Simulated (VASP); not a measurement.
# Sb in VASP: work function with PBE

Aim: the work function of Sb with PBE.

Program: VASP 6.6.1. These are calculated values, not measurements. Logs are shortened: lines on timing, memory, paths and dates and some standing lists are left out, and cuts for length are marked.

## 1. The undisturbed slab

The cell holds a slab with vacuum, 7 atoms: a = 3.369 Å, b = 3.369 Å, c = 30.990 Å, α = 90.00°, β = 90.00°, γ = 120.00°.

The slab is cut from a database's or a generator's crystal, which needn't be the stable form of the element.

## 2. Work function, PBE (the (0 0 1) slab of Sb, cut from the database cell, not relaxed)

INCAR

```
PREC = Accurate
ENCUT = 520
EDIFF = 1E-6
ISMEAR = 0
SIGMA = 0.05
LREAL = False
LASPH = True
NELM = 60
ALGO = Normal
ISIF = 2
LWAVE = False
LCHARG = True
LDIPOL = True
IDIPOL = 3
DIPOL = 0.5 0.5 0.500
GGA = PE
LELF = True
LVHAR = True
LVACPOTAV = True
```

KPOINTS

```
Automatic mesh
0
Gamma
  9 9 1
```

POSCAR

```
Sb
1.0
    3.3690001795      0.0000000000      0.0000000000
   -1.6845000897      2.9176397408      0.0000000000
    0.0000000000      0.0000000000     30.9900000000
Sb
7
Direct
    0.6666666667      0.3333333334      0.2420135528
    0.3333333333      0.6666666666      0.3280090352
    0.6666666667      0.3333333334      0.4140045176
    0.3333333333      0.6666666666      0.5000000000
    0.6666666667      0.3333333334      0.5859954824
    0.3333333333      0.6666666666      0.6719909648
    0.6666666667      0.3333333334      0.7579864472
```

Potentials or basis: VASP PAW PBE potentials, release 64 (Sb).

On the command line:

```sh
$ cat potpaw_PBE.64/Sb/POTCAR > POTCAR
$ mpirun -np 1 vasp_std > vasp.out
```

OUTCAR:

```text
PREC = Accurate
   ENCUT = 520
   EDIFF = 1E-6
   ISMEAR = 0
   LREAL = False
   LASPH = True
   NELM = 60
   ISIF = 2
   GGA = PE

 ion  position               nearest neighbor table
   1  0.667  0.333  0.242-   2 3.30   2 3.30   2 3.30
   2  0.333  0.667  0.328-   1 3.30   3 3.30   1 3.30   3 3.30   1 3.30   3 3.30
   3  0.667  0.333  0.414-   2 3.30   4 3.30   2 3.30   4 3.30   2 3.30   4 3.30
   4  0.333  0.667  0.500-   3 3.30   5 3.30   3 3.30   5 3.30   3 3.30   5 3.30
   5  0.667  0.333  0.586-   4 3.30   6 3.30   4 3.30   6 3.30   4 3.30   6 3.30
   6  0.333  0.667  0.672-   7 3.30   5 3.30   7 3.30   5 3.30   7 3.30   5 3.30
   7  0.667  0.333  0.758-   6 3.30   6 3.30   6 3.30

  LATTYP: Found a hexagonal cell.
 ALAT       =     3.3690001795
 C/A-ratio  =     9.1985747548

  Lattice vectors:

 A1 = (   3.3690001795,   0.0000000000,   0.0000000000)
 A2 = (  -1.6845000897,   2.9176397408,   0.0000000000)
 A3 = (   0.0000000000,   0.0000000000,  30.9900000000)

Analysis of symmetry for initial positions (statically):
=====================================================================
 Subroutine PRICEL returns:
 Original cell was already a primitive cell.

 Routine SETGRP: Setting up the symmetry group for a
 hexagonal supercell.

 Subroutine GETGRP returns: Found 12 space group operations
 (whereof 12 operations were pure point group operations)
 out of a pool of 24 trial point group operations.

The static configuration has the point symmetry D_3h.

Analysis of symmetry for dynamics (positions and initial velocities):
=====================================================================
 Subroutine PRICEL returns:
 Original cell was already a primitive cell.

 Routine SETGRP: Setting up the symmetry group for a
 hexagonal supercell.

 Subroutine GETGRP returns: Found 12 space group operations
 (whereof 12 operations were pure point group operations)
 out of a pool of 24 trial point group operations.

The dynamic configuration has the point symmetry D_3h.

 Subroutine INISYM returns: Found 12 space group operations
 (whereof 12 operations are pure point group operations),
 and found     1 'primitive' translations

----------------------------------------------------------------------------------------

                                     Primitive cell

  volume of cell :     304.6171

  direct lattice vectors                    reciprocal lattice vectors
     3.369000179  0.000000000  0.000000000     0.296823968  0.171371398  0.000000000
    -1.684500090  2.917639741  0.000000000     0.000000000  0.342742795  0.000000000
     0.000000000  0.000000000 30.990000000     0.000000000  0.000000000  0.032268474

  length of vectors
     3.369000179  3.369000179 30.990000000     0.342742795  0.342742795  0.032268474

  position of ions in fractional coordinates (direct lattice)
     0.666666667  0.333333333  0.242013553
     0.333333333  0.666666667  0.328009035
     0.666666667  0.333333333  0.414004518
     0.333333333  0.666666667  0.500000000
     0.666666667  0.333333333  0.585995482
     0.333333333  0.666666667  0.671990965
     0.666666667  0.333333333  0.757986447

  ion indices of the primitive-cell ions
   primitive index   ion index
                 1           1
                 2           2
                 3           3
                 4           4
                 5           5
                 6           6
                 7           7

----------------------------------------------------------------------------------------

 KPOINTS: Automatic mesh

Automatic generation of k-mesh.
 Grid dimensions read from file:
 generate k-points for:    9    9    1

 Generating k-lattice:

  Cartesian coordinates                     Fractional coordinates (reciprocal lattice)
     0.032980441  0.019041266  0.000000000     0.111111111  0.000000000  0.000000000
     0.000000000  0.038082533  0.000000000     0.000000000  0.111111111  0.000000000
     0.000000000  0.000000000  0.032268474     0.000000000  0.000000000  1.000000000

  Length of vectors
     0.038082533  0.038082533  0.032268474

  Shift w.r.t. Gamma in fractional coordinates (k-lattice)
     0.000000000  0.000000000  0.000000000

 Subroutine IBZKPT returns following result:
 ===========================================

 Found     12 irreducible k-points:

 Following reciprocal coordinates:
            Coordinates               Weight
  0.000000  0.000000  0.000000      1.000000
  0.111111  0.000000  0.000000      6.000000
  0.222222  0.000000  0.000000      6.000000
  0.333333  0.000000  0.000000      6.000000
  0.444444  0.000000  0.000000      6.000000
  0.111111  0.111111  0.000000      6.000000
  0.222222  0.111111  0.000000     12.000000
  0.333333  0.111111  0.000000     12.000000
  0.444444  0.111111  0.000000      6.000000
  0.222222  0.222222  0.000000      6.000000
  0.333333  0.222222  0.000000     12.000000
  0.333333  0.333333  0.000000      2.000000
   k-points           NKPTS =     12   k-points in BZ     NKDIM =     12   number of bands    NBANDS=     21
   number of dos      NEDOS =    301   number of ions     NIONS =      7
   total plane-waves  NPLWV = 188160
   dimension x,y,z NGX =    28 NGY =   28 NGZ =  240
   dimension x,y,z NGXF=    56 NGYF=   56 NGZF=  480
   ions per type =               7
   NGX,Y,Z   is equivalent  to a cutoff of  13.82, 13.82, 12.87 a.u.
   NGXF,Y,Z  is equivalent  to a cutoff of  27.63, 27.63, 25.75 a.u.
 SYSTEM =  unknown system
   PREC   = accura    normal or accurate (medium, high low for compatibility)
   ISTART =      0    job   : 0-new  1-cont  2-samecut
   ICHARG =      2    charge: 1-file 2-atom 10-const
   ISPIN  =      1    spin polarized calculation?
   LNONCOLLINEAR =      F non collinear calculations
   LSORBIT =      F    spin-orbit coupling
   LASPH  =      T    aspherical Exc in radial PAW
   ENCUT  =  520.0 eV  38.22 Ry    6.18 a.u.   6.26  6.26 57.62*2*pi/ulx,y,z
   NELM   =     60;   NELMIN=  2; NELMDL= -5     # of ELM steps
   EDIFF  = 0.1E-05   stopping-criterion for ELM
   LREAL  =      F    real-space projection
   EDIFFG = 0.1E-04   stopping-criterion for IOM
   NSW    =      0    number of steps for IOM
   IBRION =     -1    ionic relax: 0-MD 1-quasi-New 2-CG
   NFREE  =      0    steps in history (QN), initial steepest desc. (CG)
   ISIF   =      2    stress and relaxation
   ISYM   =      2    0-nonsym 1-usesym 2-fastsym
   POTIM  = 0.5000    time-step for ionic-motion
   TEBEG  =    0.0;   TEEND  =   0.0 temperature during run
   PSTRESS=    0.0 pullay stress
   NELECT =      35.0000    total number of electrons
   NUPDOWN=      -1.0000    fix difference up-down
   EMIN   =  10.00;   EMAX   =-10.00  energy-range for DOS
   EFERMI =   0.00;   METHOD = LEGACY
   ISMEAR =     0;   SIGMA  =   0.05  broadening in eV -4-tet -1-fermi 0-gaus
   EFERMI_NEDOS =   21; number of points for ismear=-14 and -15
   IALGO  =     38    algorithm
   IMIX   =      4    mixing-type and parameters
     AMIX     =   0.40;   BMIX     =  1.00
     AMIX_MAG =   1.60;   BMIX_MAG =  1.00
  volume/ion in A,a.u.               =      43.52       293.67
  Fermi-wavevector in a.u.,A,eV,Ry     =   0.795877  1.503990  8.618210  0.633421
  Thomas-Fermi vector in A             =   1.902291
   LORBIT       =      0    0 simple, 1 ext, 2 COOP (PROOUT), +10 PAW based schemes
   GGA     = PE    functional components
   LHFCALC =     F    Hartree Fock is set to
   AEXX    =    0.0000 exact exchange contribution
   IVDW    =     0    specifies the selected vdW correction
   LEPSILON=     F    determine dielectric tensor
   LRPA    =     F    only Hartree local field effects (RPA)
 non-spin polarized calculation
 Gauss-broadening in eV      SIGMA  =   0.05
  energy-cutoff  :      520.00
  volume of cell :      304.62
 maximum number of plane-waves:      8251
 NGX is ok and might be reduce to    28
   NGX = 13   NGY = 13   NGZ =115

 number of electron      35.0000000 magnetization

 dipolmoment           0.000000      0.000000      0.000000 electrons x Angstroem

 Free energy of the ion-electron system (eV)
  ---------------------------------------------------
  ext. energy  EPLUGINS =         0.00000000
  ---------------------------------------------------
  free energy    TOTEN  =       -26.58845956 eV

  energy without entropy =      -26.58231267  energy(sigma->0) =      -26.58538611

 E-fermi :   3.8443     XC(G=0):  -6.7529

 val. band max:        3.8358911158   @ k =   0.2222   0.2222   0.0000
 cond. band min:       3.8867468505   @ k =   0.4444   0.0000   0.0000
 fundamental gap:      0.0508557348
 Fermi energy:         3.8443083158

 k-point     1 :       0.0000    0.0000    0.0000
  band No.  band energies     occupation
      1      -9.3531      2.00000
      2      -9.0462      2.00000
      3      -8.5574      2.00000
      4      -7.8926      2.00000
      5      -7.1192      2.00000
      6      -6.2518      2.00000
[... 13 lines left out ...]
     20       7.6960      0.00000
     21       7.6960      0.00000

 k-point     2 :       0.1111    0.0000    0.0000
  band No.  band energies     occupation
      1      -9.1363      2.00000
      2      -8.8300      2.00000
      3      -8.3425      2.00000
      4      -7.6800      2.00000
      5      -6.9109      2.00000
      6      -6.0508      2.00000
[... 13 lines left out ...]
     20       7.0834      0.00000
     21       7.1461      0.00000
[... 199 lines left out ...]
      5      -4.1631      2.00000
      6      -3.9521      2.00000
[... 13 lines left out ...]
     20       2.4744      2.00000
     21       3.2924      2.00000

 k-point    12 :       0.3333    0.3333    0.0000
  band No.  band energies     occupation
      1      -4.5821      2.00000
      2      -4.5469      2.00000
      3      -4.4443      2.00000
      4      -4.3771      2.00000
      5      -4.3163      2.00000
      6      -4.0099      2.00000
[... 13 lines left out ...]
     20       2.0440      2.00000
     21       2.6181      2.00000

------------------------ aborting loop because EDIFF is reached ----------------------------------------

  FORCE on cell =-STRESS in cart. coord.  units (eV):
  Direction    XX          YY          ZZ          XY          YZ          ZX
  --------------------------------------------------------------------------------------
  -------------------------------------------------------------------------------------
  Total        2.2774882      2.2774882      0.0343509      0.0000000     -0.0000000      0.0000000
  in kB       11.9787759     11.9787759      0.1806733      0.0000000     -0.0000000      0.0000000
  external PRESSURE =       8.0460750 kB  Pullay stress =       0.0000000 kB

 VOLUME and BASIS-vectors are now :
 -----------------------------------------------------------------------------
  energy-cutoff  :      520.00
  volume of cell :      304.62
      direct lattice vectors                 reciprocal lattice vectors
     3.369000179  0.000000000  0.000000000     0.296823968  0.171371398  0.000000000
    -1.684500090  2.917639741  0.000000000     0.000000000  0.342742795  0.000000000
     0.000000000  0.000000000 30.990000000     0.000000000  0.000000000  0.032268474

 POSITION                                       TOTAL-FORCE (eV/Angst)
 -----------------------------------------------------------------------------------
      1.68450      0.97255      7.50000         0.000000     -0.000000      0.268899
      0.00000      1.94509     10.16500        -0.000000     -0.000000     -0.508103
      1.68450      0.97255     12.83000         0.000000      0.000000      0.203931
      0.00000      1.94509     15.49500         0.000000     -0.000000      0.000000
      1.68450      0.97255     18.16000        -0.000000     -0.000000     -0.203931
      0.00000      1.94509     20.82500         0.000000      0.000000      0.508103
      1.68450      0.97255     23.49000        -0.000000     -0.000000     -0.268899
 -----------------------------------------------------------------------------------
    total drift:                                0.000000     -0.000000      0.000000

  FREE ENERGIE OF THE ION-ELECTRON SYSTEM (eV)
  ---------------------------------------------------
  free  energy   TOTEN  =       -26.5884595603 eV

  energy  without entropy=      -26.5823126688  energy(sigma->0) =      -26.58538611

 vacuum level on the upper side and lower side of the slab         7.829         7.829
```

It took 4.1 min on 1 thread of Intel Xeon Platinum 8259CL at 2.50GHz (Skylake/Cascade Lake), shared host; peak memory 0.45 GiB.

Results:

```yaml
Free_energy: -26.5885 eV
Largest_force: 0.508 eV/Å
Work_function_of_the_upper_face: 3.98 eV
Work_function_of_the_lower_face: 3.98 eV
```

Forces on the atoms (eV/Å):
```
Sb   0.000  0.000  0.269
Sb   0.000  0.000 -0.508
Sb   0.000  0.000  0.204
Sb   0.000  0.000  0.000
Sb   0.000  0.000 -0.204
Sb   0.000  0.000  0.508
Sb   0.000  0.000 -0.269
```

Levels at points of the mesh, in eV from the Fermi level:
| k point | band 15 | band 16 | band 17 | band 18 | band 19 | band 20 |
| --- | --- | --- | --- | --- | --- | --- |
| (0.00, 0.00, 0.00) | 3.27 | 3.51 | 3.51 | 3.60 | 3.78 | 3.85 |

Caveat: the bands computed are all filled at some k points, so no gap is given. Spin-orbit coupling is left out, which matters for the levels of Sb.

Follow-up:

There is a warning in the output of the VASP run above:

```
Your highest band is occupied at some k-points! Unless you are
performing a calculation for an insulator or semiconductor, without
unoccupied bands, you have included TOO FEW BANDS!! Please increase
the parameter NBANDS in file INCAR to ensure that the highest band
is unoccupied at all k-points. It is always recommended to include
a few unoccupied bands to accelerate the convergence of
molecular-dynamics runs (even for insulators or semiconductors),
since the presence of unoccupied bands improves wavefunction
prediction and helps to suppress 'band-crossings'.
```

With 21 bands the highest one wasn't always empty. A run without an empty band can't tell whether further states should be occupied, and if they should, its results are off.

The run was repeated with this line in the INCAR, all else as before:

```
NBANDS = 30
```

The warning no longer appears.

|  | first run | second run |
| --- | --- | --- |
| energy per atom, σ → 0 (eV) | -3.7979 | -3.8166 |
| pressure (GPa) | 0.80 | 0.72 |
| largest force on an atom (eV/Å) | 0.508 | 0.376 |

With the change the energy per atom falls by 0.0187 eV and the largest force falls by 0.132 eV/Å. As far as this setting goes, the second run's values are the better ones. The other settings and the input cell are as before, and weren't tested.

Both runs used VASP 6.6.1, the later one in a build with local bug fixes that don't change this comparison. The second took 180 s on one core of an Intel Xeon 6975P-C, on a shared host.
